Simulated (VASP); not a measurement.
# GW on MgO: a test of the settings, part 2 of 2

Aim: test the GW correction to the gap of MgO. The starting structure is a cell with measured lattice constants from the literature and the atomic positions of a Crystallography Open Database entry. Cell and atoms stay as given.

VASP 6.6.1.

Results so far: G0W0 (response cutoff 100 eV, 4×4×4 mesh) 7.09 eV; G0W0 (response cutoff 160 eV, 4×4×4 mesh) 7.30 eV; G0W0 (response cutoff 240 eV, 4×4×4 mesh) 7.41 eV.

**5. GW0 with iterated eigenvalues (response cutoff 160 eV, 4×4×4 mesh)**

Level of this step: evGW0 on LDA; plane waves and PAW (Mg_GW, O_GW) (VASP).

It reads the orbitals and their derivatives (WAVECAR and WAVEDER) of a run with the empty bands, which follows a ground-state run; neither is shown.

File INCAR:

```
SYSTEM = MgO
PREC = Accurate
ENCUT = 440
ISMEAR = 0
SIGMA = 0.01
LREAL = .FALSE.
GGA = CA
NBANDS = 88
ALGO = EVGW0
NELMGW = 4
ENCUTGW = 160
NOMEGA = 40
PRECFOCK = Fast
NBANDSGW = 12
LWAVE = .FALSE.
LCHARG = .FALSE.
```

File POSCAR:

```
MgO
1.0
    0.0000000000      2.1064000000      2.1064000000
    2.1064000000      0.0000000000      2.1064000000
    2.1064000000      2.1064000000      0.0000000000
Mg O
1 1
Direct
    0.0000000000      0.0000000000      0.0000000000
    0.5000000000      0.5000000000      0.5000000000
```

File KPOINTS:

```
Automatic mesh
0
Gamma
4 4 4
0 0 0
```

PAW data sets: Mg_GW and O_GW (LDA family, release 64).

Run with:

```console
$ mpirun -np 4 vasp_std
```

What it wrote:

```text
[banner, memory and clock lines left out]
running    4 mpi-ranks, on    1 nodes
[...]
[... a notice as in an earlier step ...]

 LDA part: xc-table for (Slater(with rela. corr.)+CA(PZ))
 , standard interpolation
 found WAVECAR, reading the header
 POSCAR, INCAR and KPOINTS ok, starting setup
[...]
reading WAVECAR
 the WAVECAR file was read successfully
 initial charge from wavefunction
 available memory per node:    256.43 GB, setting MAXMEM to    262588

 The Fermi energy was updated, please check that it is located mid-gap
 values below the HOMO (VB) or above the LUMO (CB) will cause erroneous energies
 E-fermi :   5.2111

 calculate exact exchange contribution
 the WAVEDER file was read successfully
energies w=
    0.000    0.000    1.028    0.000    2.050    0.000    3.060    0.000
    4.055    0.000    5.030    0.000    5.984    0.000    6.917    0.000
    7.829    0.000    8.723    0.000    9.601    0.000   10.466    0.000
[...]
total number of BLAS operations         15.86 Gflops
NQ=   4    0.2500    0.2500    0.0000,
|.........|.........|.........|.........|.........|.........|.........|.........
 performed        412000 updates of chi_q(r,r)
 total number of BLAS operations         22.70 Gflops
NQ=   5    0.5000    0.2500    0.0000,
|.........|.........|.........|.........|.........|.........|.........|.........
 performed        581000 updates of chi_q(r,r)
 total number of BLAS operations         33.46 Gflops
NQ=   6   -0.2500    0.2500    0.0000,
|.........|.........|.........|.........|.........|.........|.........|.........
 performed        729000 updates of chi_q(r,r)
 total number of BLAS operations         42.87 Gflops
NQ=   7    0.5000    0.5000    0.0000,
|.........|.........|.........|.........|.........|.........|.........|.........
 performed        818000 updates of chi_q(r,r)
 total number of BLAS operations         48.93 Gflops
NQ=   8   -0.2500    0.5000    0.2500,
|.........|.........|.........|.........|.........|.........|.........|.........
 performed        941000 updates of chi_q(r,r)
 total number of BLAS operations         55.89 Gflops
 resolving degeneracies of screened two electron integrals

 calculate QP shifts <psi_nk| G(iteration)W_0 |psi_nk>: iteration 4
 entering main loop
```

Elapsed: 11 s, on 4 MPI ranks of Intel Xeon 6975P-C (Granite Rapids), shared host; peak memory 0.47 GiB.

Parts of OUTCAR (step 5):

```text
 QP shifts <psi_nk| G(iteration)W_0 |psi_nk>: iteration 2
 k-point   1 :       0.0000    0.0000    0.0000
  band No. old QP-enery  QP-energies   sigma(KS)   T+V_ion+V_H  V^pw_x(r,r')   Z            occupation Imag(sigma)
      1     -16.4082     -17.0368     -20.9645       3.6842     -29.5963       0.7208       2.0000       1.3842
      2       1.7095       1.4838     -21.2794      22.6994     -25.2191       0.7796       2.0000       0.1544
      3       1.7095       1.4838     -21.2794      22.6994     -25.2191       0.7796       2.0000       0.1544
      4       1.7095       1.4838     -21.2794      22.6994     -25.2191       0.7796       2.0000       0.1544
      5       9.0050       9.1984     -10.9550      20.1924      -7.4381       0.8325       0.0000      -0.0815
      6      20.0736      20.3470      -7.6724      28.0785      -3.0649       0.8222       0.0000      -0.1547
      7      20.0736      20.3470      -7.6724      28.0785      -3.0649       0.8222       0.0000      -0.1547
      8      20.0736      20.3470      -7.6724      28.0785      -3.0649       0.8222       0.0000      -0.1547
    ...

 QP shifts <psi_nk| G(iteration)W_0 |psi_nk>: iteration 3
 k-point   1 :       0.0000    0.0000    0.0000
  band No. old QP-enery  QP-energies   sigma(KS)   T+V_ion+V_H  V^pw_x(r,r')   Z            occupation Imag(sigma)
      1     -17.0368     -17.1848     -20.9230       3.6842     -29.5963       0.7328       2.0000       1.4552
      2       1.4838       1.4403     -21.2712      22.6994     -25.2191       0.7817       2.0000       0.1540
      3       1.4838       1.4403     -21.2712      22.6994     -25.2191       0.7817       2.0000       0.1540
      4       1.4838       1.4403     -21.2712      22.6994     -25.2191       0.7817       2.0000       0.1540
      5       9.1984       9.2235     -10.9640      20.1924      -7.4381       0.8372       0.0000      -0.0801
      6      20.3470      20.3904      -7.6787      28.0785      -3.0649       0.8216       0.0000      -0.1557
      7      20.3470      20.3904      -7.6787      28.0785      -3.0649       0.8216       0.0000      -0.1557
      8      20.3470      20.3904      -7.6787      28.0785      -3.0649       0.8216       0.0000      -0.1557
    ...

 QP shifts <psi_nk| G(iteration)W_0 |psi_nk>: iteration 4
 k-point   1 :       0.0000    0.0000    0.0000
  band No. old QP-enery  QP-energies   sigma(KS)   T+V_ion+V_H  V^pw_x(r,r')   Z            occupation Imag(sigma)
      1     -17.1848     -17.2174     -20.9133       3.6842     -29.5963       0.7369       2.0000       1.4741
      2       1.4403       1.4315     -21.2704      22.6994     -25.2191       0.7814       2.0000       0.1539
      3       1.4403       1.4315     -21.2704      22.6994     -25.2191       0.7814       2.0000       0.1539
      4       1.4403       1.4315     -21.2704      22.6994     -25.2191       0.7814       2.0000       0.1539
      5       9.2235       9.2268     -10.9650      20.1924      -7.4381       0.8372       0.0000      -0.0787
      6      20.3904      20.3972      -7.6798      28.0785      -3.0649       0.8203       0.0000      -0.1560
      7      20.3904      20.3972      -7.6798      28.0785      -3.0649       0.8203       0.0000      -0.1560
      8      20.3904      20.3972      -7.6798      28.0785      -3.0649       0.8203       0.0000      -0.1560
    ...

[... 3 parts as in an earlier step ...]

[... 1 further part left out ...]
[key lines of the parts left out:]
E-fermi :   5.2111
```

GW0 with iterated eigenvalues (response cutoff 160 eV, 4×4×4 mesh): the quasiparticle gap on this mesh is 7.795 eV, +3.155 eV from the LDA gap on the same points, with 88 bands.

**6. G0W0 (response cutoff 100 eV, 6×6×6 mesh)**

It reads the orbitals and their derivatives (WAVECAR and WAVEDER) of a run with the empty bands, which follows a ground-state run; neither is shown.

INCAR: that of step 5 with these lines changed.

```diff
@@ -7,6 +7,6 @@
 GGA = CA
-NBANDS = 88
+NBANDS = 44
 ALGO = EVGW0
-NELMGW = 4
-ENCUTGW = 160
+NELMGW = 1
+ENCUTGW = 100
 NOMEGA = 40
```

POSCAR is that of step 5.

File KPOINTS:

```
Automatic mesh
0
Gamma
6 6 6
0 0 0
```

Run with:

```console
$ mpirun -np 4 vasp_std
```

What it wrote:

```text
[banner, memory and clock lines left out]
running    4 mpi-ranks, on    1 nodes
[...]
[... a notice as in an earlier step ...]

 LDA part: xc-table for (Slater(with rela. corr.)+CA(PZ))
 , standard interpolation
 found WAVECAR, reading the header
 POSCAR, INCAR and KPOINTS ok, starting setup
[...]
reading WAVECAR
 the WAVECAR file was read successfully
 initial charge from wavefunction
 available memory per node:    255.27 GB, setting MAXMEM to    261400

 The Fermi energy was updated, please check that it is located mid-gap
 values below the HOMO (VB) or above the LUMO (CB) will cause erroneous energies
 E-fermi :   5.2010

 calculate exact exchange contribution
 the WAVEDER file was read successfully
energies w=
    0.000    0.000    0.987    0.000    1.969    0.000    2.940    0.000
    3.895    0.000    4.831    0.000    5.748    0.000    6.644    0.000
    7.520    0.000    8.379    0.000    9.222    0.000   10.053    0.000
[...]
total number of BLAS operations         34.39 Gflops
NQ=  12   -0.3333    0.3333    0.0000,
|.........|.........|.........|.........|.........|.........|.........|.........
 performed       2414000 updates of chi_q(r,r)
 total number of BLAS operations         37.16 Gflops
NQ=  13    0.5000    0.5000    0.0000,
|.........|.........|.........|.........|.........|.........|.........|.........
 performed       2531000 updates of chi_q(r,r)
 total number of BLAS operations         38.67 Gflops
NQ=  14    0.5000    0.3333    0.1667,
|.........|.........|.........|.........|.........|.........|.........|.........
 performed       2804000 updates of chi_q(r,r)
 total number of BLAS operations         42.72 Gflops
NQ=  15   -0.3333    0.3333    0.1667,
|.........|.........|.........|.........|.........|.........|.........|.........
 performed       3050000 updates of chi_q(r,r)
 total number of BLAS operations         46.20 Gflops
NQ=  16   -0.3333    0.5000    0.1667,
|.........|.........|.........|.........|.........|.........|.........|.........
 performed       3266000 updates of chi_q(r,r)
 total number of BLAS operations         48.98 Gflops
 resolving degeneracies of screened two electron integrals

 calculate QP shifts <psi_nk| G(iteration)W_0 |psi_nk>: iteration 1
 entering main loop
```

Run time: 10 s. Hardware: 4 MPI ranks; peak memory 0.56 GiB.

Parts of OUTCAR (step 6):

```text
 QP shifts <psi_nk| G(iteration)W_0 |psi_nk>: iteration 1
 for sc-GW calculations column KS-energies equals QP-energies in previous step
 and V_xc(KS)=  KS-energies - (<T + V_ion + V_H > + <T+V_H+V_ion>^1  + <V_x>^1)
 k-point   1 :       0.0000    0.0000    0.0000
  band No.  KS-energies  QP-energies   sigma(KS)   V_xc(KS)     V^pw_x(r,r')   Z            occupation Imag(sigma)
      1     -14.1268     -16.3476     -20.9176     -17.8018     -29.6010       0.7128       2.0000       1.2156
      2       2.8758       1.9188     -21.0311     -19.8099     -25.1257       0.7836       2.0000       0.1208
      3       2.8758       1.9188     -21.0311     -19.8099     -25.1257       0.7836       2.0000       0.1208
      4       2.8758       1.9188     -21.0311     -19.8099     -25.1257       0.7836       2.0000       0.1208
      5       7.5262       9.0263     -10.8667     -12.6602      -7.6039       0.8365       0.0000      -0.0814
      6      18.4029      20.2213      -7.4778      -9.6777      -3.0885       0.8266       0.0000      -0.1503
      7      18.4029      20.2213      -7.4778      -9.6777      -3.0885       0.8266       0.0000      -0.1503
      8      18.4029      20.2213      -7.4778      -9.6777      -3.0885       0.8266       0.0000      -0.1503
    ...

[... 1 part as in an earlier step ...]

[... 2 further parts left out ...]
[key lines of the parts left out:]
E-fermi :   5.2010
```

G0W0 (response cutoff 100 eV, 6×6×6 mesh): the quasiparticle gap on this mesh is 7.108 eV, +2.457 eV from the LDA gap on the same points, with 44 bands.

**7. G0W0 (response cutoff 100 eV, 4×4×4 mesh, 8 empty bands)**

It reads the orbitals and their derivatives (WAVECAR and WAVEDER) of a run with the empty bands, which follows a ground-state run; neither is shown.

INCAR: that of step 6 with these lines changed.

```diff
@@ -7,3 +7,3 @@
 GGA = CA
-NBANDS = 44
+NBANDS = 12
 ALGO = EVGW0
```

POSCAR is that of step 6.

File KPOINTS:

```
Automatic mesh
0
Gamma
4 4 4
0 0 0
```

Run with:

```console
$ mpirun -np 4 vasp_std
```

What it wrote:

```text
[banner, memory and clock lines left out]
running    4 mpi-ranks, on    1 nodes
[...]
[... a notice as in an earlier step ...]

 LDA part: xc-table for (Slater(with rela. corr.)+CA(PZ))
 , standard interpolation
 found WAVECAR, reading the header
 POSCAR, INCAR and KPOINTS ok, starting setup
[...]
reading WAVECAR
 the WAVECAR file was read successfully
 initial charge from wavefunction
 available memory per node:    258.18 GB, setting MAXMEM to    264378

 The Fermi energy was updated, please check that it is located mid-gap
 values below the HOMO (VB) or above the LUMO (CB) will cause erroneous energies
 E-fermi :   5.2111

 calculate exact exchange contribution
 the WAVEDER file was read successfully
energies w=
    0.000    0.000    1.075    0.000    2.144    0.000    3.200    0.000
    4.240    0.000    5.260    0.000    6.257    0.000    7.233    0.000
    8.187    0.000    9.121    0.000   10.039    0.000   10.945    0.000
[...]
total number of BLAS operations          0.57 Gflops
NQ=   4    0.2500    0.2500    0.0000,
|.........|.........|.........|.........|.........|.........|.........|.........
 performed         47000 updates of chi_q(r,r)
 total number of BLAS operations          0.78 Gflops
NQ=   5    0.5000    0.2500    0.0000,
|.........|.........|.........|.........|.........|.........|.........|.........
 performed         68000 updates of chi_q(r,r)
 total number of BLAS operations          1.09 Gflops
NQ=   6   -0.2500    0.2500    0.0000,
|.........|.........|.........|.........|.........|.........|.........|.........
 performed         86000 updates of chi_q(r,r)
 total number of BLAS operations          1.35 Gflops
NQ=   7    0.5000    0.5000    0.0000,
|.........|.........|.........|.........|.........|.........|.........|.........
 performed         96000 updates of chi_q(r,r)
 total number of BLAS operations          1.48 Gflops
NQ=   8   -0.2500    0.5000    0.2500,
|.........|.........|.........|.........|.........|.........|.........|.........
 performed        111000 updates of chi_q(r,r)
 total number of BLAS operations          1.71 Gflops
 resolving degeneracies of screened two electron integrals

 calculate QP shifts <psi_nk| G(iteration)W_0 |psi_nk>: iteration 1
 entering main loop
```

Run time: 1.4 s. Hardware: 4 MPI ranks; peak memory 0.4 GiB; 3.8 s of CPU time.

OUTCAR, selected parts (step 7):

```text
 QP shifts <psi_nk| G(iteration)W_0 |psi_nk>: iteration 1
 for sc-GW calculations column KS-energies equals QP-energies in previous step
 and V_xc(KS)=  KS-energies - (<T + V_ion + V_H > + <T+V_H+V_ion>^1  + <V_x>^1)
 k-point   1 :       0.0000    0.0000    0.0000
  band No.  KS-energies  QP-energies   sigma(KS)   V_xc(KS)     V^pw_x(r,r')   Z            occupation Imag(sigma)
      1     -14.1144     -16.3118     -20.9423     -17.7986     -29.5963       0.6990       2.0000       1.6407
      2       2.8907       2.3793     -20.4654     -19.8087     -25.2191       0.7787       2.0000       0.1533
      3       2.8907       2.3793     -20.4654     -19.8087     -25.2191       0.7787       2.0000       0.1533
      4       2.8907       2.3793     -20.4654     -19.8087     -25.2191       0.7787       2.0000       0.1533
      5       7.5314       9.5689     -10.2153     -12.6610      -7.4381       0.8331       0.0000      -0.0913
      6      18.4037      21.1021      -6.4282      -9.6748      -3.0649       0.8311       0.0000      -0.1554
      7      18.4037      21.1021      -6.4282      -9.6748      -3.0649       0.8311       0.0000      -0.1554
      8      18.4037      21.1021      -6.4282      -9.6748      -3.0649       0.8311       0.0000      -0.1554
    ...

[... 1 part as in an earlier step ...]

[... 2 further parts left out ...]
[key lines of the parts left out:]
E-fermi :   5.2111
```

G0W0 (response cutoff 100 eV, 4×4×4 mesh, 8 empty bands): the quasiparticle gap on this mesh is 7.190 eV, +2.549 eV from the LDA gap on the same points, with 12 bands.

**8. All runs side by side**

| run | LDA gap on the mesh (eV) | GW gap (eV) | correction (eV) | bands |
| --- | --- | --- | --- | --- |
| G0W0 (response cutoff 100 eV, 4×4×4 mesh) | 4.641 | 7.094 | 2.454 | 44 |
| G0W0 (response cutoff 160 eV, 4×4×4 mesh) | 4.641 | 7.296 | 2.655 | 88 |
| G0W0 (response cutoff 240 eV, 4×4×4 mesh) | 4.641 | 7.412 | 2.771 | 160 |
| GW0 with iterated eigenvalues (response cutoff 160 eV, 4×4×4 mesh) | 4.641 | 7.795 | 3.155 | 88 |
| G0W0 (response cutoff 100 eV, 6×6×6 mesh) | 4.65 | 7.108 | 2.457 | 44 |
| G0W0 (response cutoff 100 eV, 4×4×4 mesh, 8 empty bands) | 4.641 | 7.19 | 2.549 | 12 |

**9. Results**

* gap, G0W0 (response cutoff 100 eV, 4×4×4 mesh): 7.094 eV
* gap, G0W0 (response cutoff 160 eV, 4×4×4 mesh): 7.296 eV
* gap, G0W0 (response cutoff 240 eV, 4×4×4 mesh): 7.412 eV
* gap, GW0 with iterated eigenvalues (response cutoff 160 eV, 4×4×4 mesh): 7.795 eV
* gap, G0W0 (response cutoff 100 eV, 6×6×6 mesh): 7.108 eV
* gap, G0W0 (response cutoff 100 eV, 4×4×4 mesh, 8 empty bands): 7.190 eV

The correction to the LDA gap of MgO is +2.454 eV at a response cutoff of 100 eV, +2.655 eV at a response cutoff of 160 eV, +2.771 eV at a response cutoff of 240 eV. The number of bands rises with the cutoff. On a 6×6×6 mesh in place of 4×4×4 the correction is +2.457 eV against +2.454 eV. Iterating the eigenvalues in G raises the gap by +0.500 eV. With 8 empty bands alone, a slip made on purpose, the correction is +2.549 eV against +2.454 eV. Errors of the two band edges can cancel in a gap, so a value close to the better runs would prove nothing. From a response cutoff of 160 to 240 eV the correction still moves by +0.116 eV, so cutoff and bands aren't shown to be converged. The LDA gap along the bands, from another run on this structure, is 4.653 eV. On the 4×4×4 mesh it is 4.641 eV, so this mesh comes close to the edges. On the 6×6×6 mesh it is 4.650 eV, so this mesh comes close to the edges. Further runs on this material are not shown.

**Rerun on a finer frequency grid**

One setting of the run of step 5 needs a second look, although the log doesn't warn of it: the frequency grid. The input set NOMEGA = 40 and nothing else about the grid, which reaches 243 eV with a spacing of 0.86 eV near 10 eV. A coarse grid also brings a wide broadening, because the default CSHIFT goes as OMEGAMAX/NOMEGA, and that shifts the quasiparticle levels.

The rerun takes more frequencies, sets the end of the grid's dense part (OMEGAMAX), and fixes CSHIFT so that grid and broadening can be tested one at a time. After a fresh ground state and empty bands, the GW step runs with these changes:

```diff
-NOMEGA = 40
+NOMEGA = 384
+MAXMEM = 1400
+OMEGAMAX = 30
+CSHIFT = 0.2
```

MAXMEM only caps each rank's memory. Started by `mpirun -np 4 vasp_std`, it gives these band edges in OUTCAR:

```text
 k-point   1 :       0.0000    0.0000    0.0000
  band No. old QP-enery  QP-energies   sigma(KS)   T+V_ion+V_H  V^pw_x(r,r')   Z            occupation Imag(sigma)
    ...
      4       1.4704       1.4622     -21.2396      22.6994     -25.2191       0.7751       2.0000       0.0303
      5       9.2117       9.2139     -10.9780      20.1924      -7.4381       0.8350       0.0000      -0.0332
```

One finer run alone wouldn't show convergence, so it is part of a series:

| run | NOMEGA | OMEGAMAX (eV) | CSHIFT (eV) | spacing near 10 eV (eV) | gap (eV) | wall time |
| --- | --- | --- | --- | --- | --- | --- |
| first run | 40 | default | default | 0.86 | 7.795 | 11 s |
| the same again | 40 | default | default | 0.86 | 7.795 | 23 s |
| test | 192 | 30 | 0.4 | 0.30 | 7.765 | 28 s |
| test | 192 | 30 | 0.2 | 0.30 | 7.749 | 26 s |
| rerun | 384 | 30 | 0.2 | 0.15 | 7.752 | 35 s |

Doubling the grid from 192 to 384 points moves the gap by 3 meV. Halving the broadening from 0.4 to 0.2 eV moves it by 16 meV. So the frequency integration is now good to about 0.02 eV. The first run was on 4 MPI ranks of Intel Xeon 6975P-C (Granite Rapids), shared host. The new runs used another build of VASP 6.6.1, on 4 MPI ranks of AMD EPYC (Zen 4) in a virtual machine, shared host.

Each of these GW runs was repeated in this way:

| run | first gap (eV) | rerun (eV) | change (eV) | NOMEGA | last doubling (eV) | wall time, on various hosts |
| --- | --- | --- | --- | --- | --- | --- |
| G0W0 on LDA, 12 bands, ENCUTGW 100 eV, 4×4×4 mesh (step 7) | 7.190 | 7.178 | -0.012 | 40 → 384 | +0.011 | 1.4 s (4 ranks) → 4.4 s (4 ranks) |
| G0W0 on LDA, 44 bands, ENCUTGW 100 eV, 4×4×4 mesh | 7.094 | 7.070 | -0.024 | 40 → 384 | -0.011 | 2.2 s (4 ranks) → 6.1 s (4 ranks) |
| G0W0 on LDA, 88 bands, ENCUTGW 160 eV, 4×4×4 mesh | 7.296 | 7.277 | -0.019 | 40 → 384 | -0.011 | 4 s (4 ranks) → 14 s (4 ranks) |
| evGW0 on LDA, 88 bands, ENCUTGW 160 eV, 4×4×4 mesh (step 5) | 7.795 | 7.752 | -0.044 | 40 → 384 | +0.003 | 11 s (4 ranks) → 35 s (4 ranks) |
| G0W0 on LDA, 160 bands, ENCUTGW 240 eV, 4×4×4 mesh | 7.412 | 7.400 | -0.011 | 40 → 384 | +0.003 | 6.8 s (4 ranks) → 34 s (4 ranks) |
| G0W0 on LDA, 44 bands, ENCUTGW 100 eV, 6×6×6 mesh (step 6) | 7.108 | 7.089 | -0.019 | 40 → 384 | +0.005 | 10 s (4 ranks) → 26 s (4 ranks) |

The coarse grids put every gap too high, by 0.01 to 0.04 eV. The reruns' values replace them. The error isn't the same in every run: differences between these gaps change by up to 0.03 eV, so comparisons between the runs should be read from the reruns too. Anything else that rests on VASP's first quasiparticle levels still carries the first grid's error. Convergence in the bands, the response cutoff and the k mesh is a separate matter, which this test doesn't settle.

[Lines on the potential files, build, host, timing and source positions are cut from VASP's logs without a mark.]

[Logs are printed without paths, hosts, clocks, repeated set-up lines and the standing remarks that a program may print on its own settings, such as how far it seeks lower states.]

[Hosts, paths, dates, database ids (printed as entryN), source tags and the programs' standing remarks are cut or masked in the printed files.]
